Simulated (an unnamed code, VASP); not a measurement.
# IrPd2 (Pd-Ir-Pd stack, (111) layers): VASP beside the unnamed code, part 2 of 2

Aim: how closely do two programs agree when they are given the same cell, functional and k mesh? Of the first pair: The structure shown is the start of the unnamed-code relaxation below; VASP solves that cell, so the two are compared at the walk's first step.

VASP 6.6.1 and the unnamed code.

So far. Step 3 (VASP: single point, PBE, start cell, pair 1): The run ends at a pressure of 0.85 GPa, with forces up to 0.32 eV/Å.

## (6) VASP: single point, PBE, relaxed cell, pair 2

Level of this step: PBE; plane waves and PAW (Pd, Ir) (VASP).

The same cell, functional, mesh and smearing now go to VASP, with its own data sets.

File INCAR:

```
SYSTEM = IrPd2
PREC = Accurate
ENCUT = 400
EDIFF = 1E-06
NELM = 120
ISMEAR = 0
SIGMA = 0.1
LREAL = .FALSE.
ALGO = Normal
GGA = PE
NBANDS = 20
LASPH = .TRUE.
LORBIT = 11
LWAVE = .FALSE.
LCHARG = .FALSE.
ISIF = 2
LDIPOL = .TRUE.
IDIPOL = 3
DIPOL = 0.5 0.5 0.236
LVHAR = .TRUE.
GGA_COMPAT = .FALSE.
NELMDL = -8
KPAR = 2
```

File POSCAR:

```
IrPd2
1.0
    2.7227645856      0.0000028947      0.0000000000
   -1.3613847997      2.3579818523      0.0000000000
    0.0000000000      0.0000000000     32.6681001532
Pd Ir
2 1
Direct
    0.0000000000      0.0000000000      0.1671460658
    0.6666666667      0.3333333333      0.3053041204
    0.3333333333      0.6666666667      0.2362250931
```

File KPOINTS:

```
Automatic mesh
0
Gamma
12 12 1
0 0 0
```

Potentials, in the order of the species: Pd and Ir (PBE family, release 64).

Started as:

```bash
$ mpirun -np 2 vasp_std
```

Some long numbers in the logs are rounded to 6 decimals here.

The log of the run:

```text
[... set-up lines as in an earlier step ...]
 entering main loop
       N       E                     dE             d eps       ncg     rms          rms(c)
DAV:   1     0.192630415688E+03    0.19263E+03   -0.96380E+03   760   0.907E+02
DAV:   2    -0.773831782635E+01   -0.20037E+03   -0.19012E+03  1060   0.254E+02
DAV:   3    -0.186315573455E+02   -0.10893E+02   -0.99840E+01   916   0.602E+01
DAV:   4    -0.191252731977E+02   -0.49372E+00   -0.44715E+00   996   0.108E+01
[...]
DAV:  25    -0.179138036405E+02   -0.30254E-05   -0.13295E-07   508   0.101E-03    0.462E-04
DAV:  26    -0.179138052717E+02   -0.16312E-05   -0.49268E-08   512   0.110E-03    0.584E-04
DAV:  27    -0.179138061190E+02   -0.84729E-06   -0.34462E-08   484   0.945E-04
   1 F= -.17913806E+02 E0= -.17903616E+02  d E =-.203804E-01
```

Parts of OUTCAR (step 6):

```text
  Total       -0.0915320     -0.0915320     -0.0974999      0.0000000     -0.0000000     -0.0000000
  in kB       -0.6992121     -0.6992121     -0.7448009      0.0000000     -0.0000000     -0.0000000
  external PRESSURE =      -0.7144084 kB  Pullay stress =       0.0000000 kB

 POSITION                                       TOTAL-FORCE (eV/Angst)
 -----------------------------------------------------------------------------------
      0.00000      0.00000      5.46034         0.000000     -0.000000     -0.001328
      1.36138      0.78600      9.97371        -0.000000      0.000000      0.001328
     -0.00000      1.57199      7.71703         0.000000      0.000000     -0.000000
 -----------------------------------------------------------------------------------
    total drift:                                0.000000      0.000000      0.000162

  FREE ENERGIE OF THE ION-ELECTRON SYSTEM (eV)
  ---------------------------------------------------
  free  energy   TOTEN  =       -17.9138061190 eV

  energy  without entropy=      -17.8934256869  energy(sigma->0) =      -17.90361590

[... 1 part as in an earlier step ...]

[... 2 further parts left out ...]
[key lines of the parts left out:]
E-fermi :  -1.9348
```

The run ends at a pressure of -0.07 GPa, with forces up to 0.0013 eV/Å.

## (7) Differences

What differs besides the data sets and the points named for the pairs above, as far as they apply: the data sets hold 53 valence electrons in the unnamed code (on its PAW soft_1 files) and 29 in VASP. Total energies have different zeros and are not compared.

Where the cell holds vacuum, a pressure given here is an average over it and none of the material.

## (8) the unnamed code: relaxation, PBE

This run makes the geometry at which the two programs are then compared.

The structure compared here is the end of the unnamed-code relaxation.

File input.yaml:

```yaml
crystal:
  lattice:
    - [2.7227645856, 2.8947e-06, 0.0]
    - [-1.3613847997, 2.3579818523, 0.0]
    - [0.0, 0.0, 32.6681001532]
  atoms:
    - { symbol: Pd, position: [0.0, 0.0, 0.1671460658] }
    - { symbol: Ir, position: [0.3333333333, 0.6666666667, 0.2362250931] }
    - { symbol: Pd, position: [0.6666666667, 0.3333333333, 0.3053041204] }
  periodic: [true, true, false]
kpoints:
  mp_grid: { grid: [12, 12, 1] }
hamiltonian:
  xc: pbe
  pseudopotentials: { kind: paw, paw: { folder: soft_1 } }
scf:
  occupations: { method: methfessel_paxton, width: 0.2 }
output:
  forces: true
  stress: true
  eigenvalues: true
relax:
  adjacent_minimum: "off"
  f_tol: 0.001
  max_steps: 60
  cell: { stress_2d_tol: 0.002 }
```

Started as:

```bash
$ dft run input.yaml --threads 4 --pin off --max-ram 12288MiB --backend cpu --events-out ev --progress --plain --runs-dir out
```

The log of the run:

```text
[...]
Crystal: 3 atoms, lattice volume = 209.737 Å³
Basis set: ecut = 420 eV, 4159 PW (Γ), exchange–correlation on 40×40×450 points (8 copies of the dense FFT grid, shifted against one another)
Bands: 32, of which v1, the nominal top of the filled ones, is band 27 counted from 1 (26 counted from 0)
Symmetry: 12 space group operations
[...]
k-points: 19 of 144
[...]
--- Relaxed structure (4 steps of the walk, 4 accepted, 1 SCFs on fresh bases) ---
[...]
cell:  # Å, volume = 209.7783 Å³
    - [2.723034, 2.8949956106760667e-6, 0]
    - [-1.361519, 2.358215, 0]
    - [0, 0, 32.6681001532]
  atoms:
    - { symbol: Pd, position: [0, 0, 0.167194] }
    - { symbol: Ir, position: [0.333333, 0.666667, 0.2362250931] }
    - { symbol: Pd, position: [0.666667, 0.333333, 0.305256] }
[key lines of the parts left out:]
SCF converged after 8 iterations
Free energy (F): -25881.246786 eV
Fermi energy:    -5.122390 eV
P = ½ c Tr σ = 0.0007 N/m
```

It took 11 s on 4 threads of Arm Neoverse V2, shared host; peak memory 0.58 GiB.

## (9) VASP: single point, PBE, relaxed cell, pair 3

The same cell, functional, mesh and smearing now go to VASP, with its own data sets.

INCAR, as its differences from that of step 6:

```diff
@@ -5,4 +5,4 @@
 NELM = 120
-ISMEAR = 0
-SIGMA = 0.1
+ISMEAR = 1
+SIGMA = 0.2
 LREAL = .FALSE.
```

File POSCAR:

```
IrPd2
1.0
    2.7230338050      0.0000028950      0.0000000000
   -1.3615194096      2.3582150030      0.0000000000
    0.0000000000      0.0000000000     32.6681001532
Pd Ir
2 1
Direct
    0.0000000000      0.0000000000      0.1671939550
    0.6666666667      0.3333333333      0.3052562312
    0.3333333333      0.6666666667      0.2362250931
```

KPOINTS is that of step 6.

Started as:

```bash
$ mpirun -np 2 vasp_std
```

The log of the run:

```text
[... set-up lines as in an earlier step ...]
 entering main loop
       N       E                     dE             d eps       ncg     rms          rms(c)
DAV:   1     0.192654287136E+03    0.19265E+03   -0.96372E+03   760   0.907E+02
DAV:   2    -0.773697032567E+01   -0.20039E+03   -0.19014E+03  1060   0.254E+02
DAV:   3    -0.186367641118E+02   -0.10900E+02   -0.99978E+01   924   0.602E+01
DAV:   4    -0.191167232404E+02   -0.47996E+00   -0.43459E+00   996   0.106E+01
[...]
DAV:  25    -0.178986154447E+02   -0.20377E-05   -0.87075E-08   508   0.149E-03    0.609E-04
DAV:  26    -0.178986179997E+02   -0.25549E-05   -0.10825E-07   496   0.211E-03    0.114E-03
DAV:  27    -0.178986184917E+02   -0.49202E-06   -0.31807E-08   516   0.102E-03
   1 F= -.17898618E+02 E0= -.17901019E+02  d E =0.720106E-02
```

OUTCAR, selected parts (step 9):

```text
  Total       -0.0867111     -0.0867111     -0.0993919     -0.0000000     -0.0000000     -0.0000000
  in kB       -0.6622543     -0.6622543     -0.7591037     -0.0000000     -0.0000000     -0.0000000
  external PRESSURE =      -0.6945374 kB  Pullay stress =       0.0000000 kB

 POSITION                                       TOTAL-FORCE (eV/Angst)
 -----------------------------------------------------------------------------------
      0.00000      0.00000      5.46191        -0.000000      0.000000     -0.000846
      1.36152      0.78607      9.97214         0.000000      0.000000      0.000846
     -0.00000      1.57214      7.71703         0.000000      0.000000     -0.000000
 -----------------------------------------------------------------------------------
    total drift:                               -0.000000      0.000000      0.000161

  FREE ENERGIE OF THE ION-ELECTRON SYSTEM (eV)
  ---------------------------------------------------
  free  energy   TOTEN  =       -17.8986184917 eV

  energy  without entropy=      -17.9058195530  energy(sigma->0) =      -17.90101885

[... 1 part as in an earlier step ...]

[... 2 further parts left out ...]
[key lines of the parts left out:]
E-fermi :  -1.9481
```

The run ends at a pressure of -0.07 GPa, with forces up to 8.5e-4 eV/Å.

## (10) Comparison

What differs besides the data sets and the points named for the pairs above, as far as they apply: the data sets hold 53 valence electrons in the unnamed code (on its PAW soft_1 files) and 29 in VASP. Total energies have different zeros and are not compared.

Where the cell holds vacuum, a pressure given here is an average over it and none of the material.

## (11) What came out

| Property | Result |
| --- | --- |
| r.m.s. force difference (single point, PBE, start cell, pair 1) | 1.0 meV/Å |
| r.m.s. force difference (single point, PBE, relaxed cell, pair 2) | 0.46 meV/Å |
| r.m.s. force difference (single point, PBE, relaxed cell, pair 3) | 0.43 meV/Å |

In words: The r.m.s. force difference is 1.0 meV/Å (single point, PBE, start cell, pair 1), within the 12 meV/Å picked in this series as the mark of a large difference. The data sets hold unlike numbers of valence electrons (53 in the unnamed code and 29 in VASP), so part of the differences may come from the potentials. Such differences can come from data sets, numerical settings and the points named under the comparisons, not from the functional's error against experiment.

[Lines on the potential files, build, host, timing and source positions are cut from VASP's logs without a mark.]

[Logs are printed without paths, hosts, clocks, repeated set-up lines and the standing remarks that a program may print on its own settings, such as how far it seeks lower states.]

[Hosts, paths, dates, database ids (printed as entryN), source tags and the programs' standing remarks are cut or masked in the printed files.]
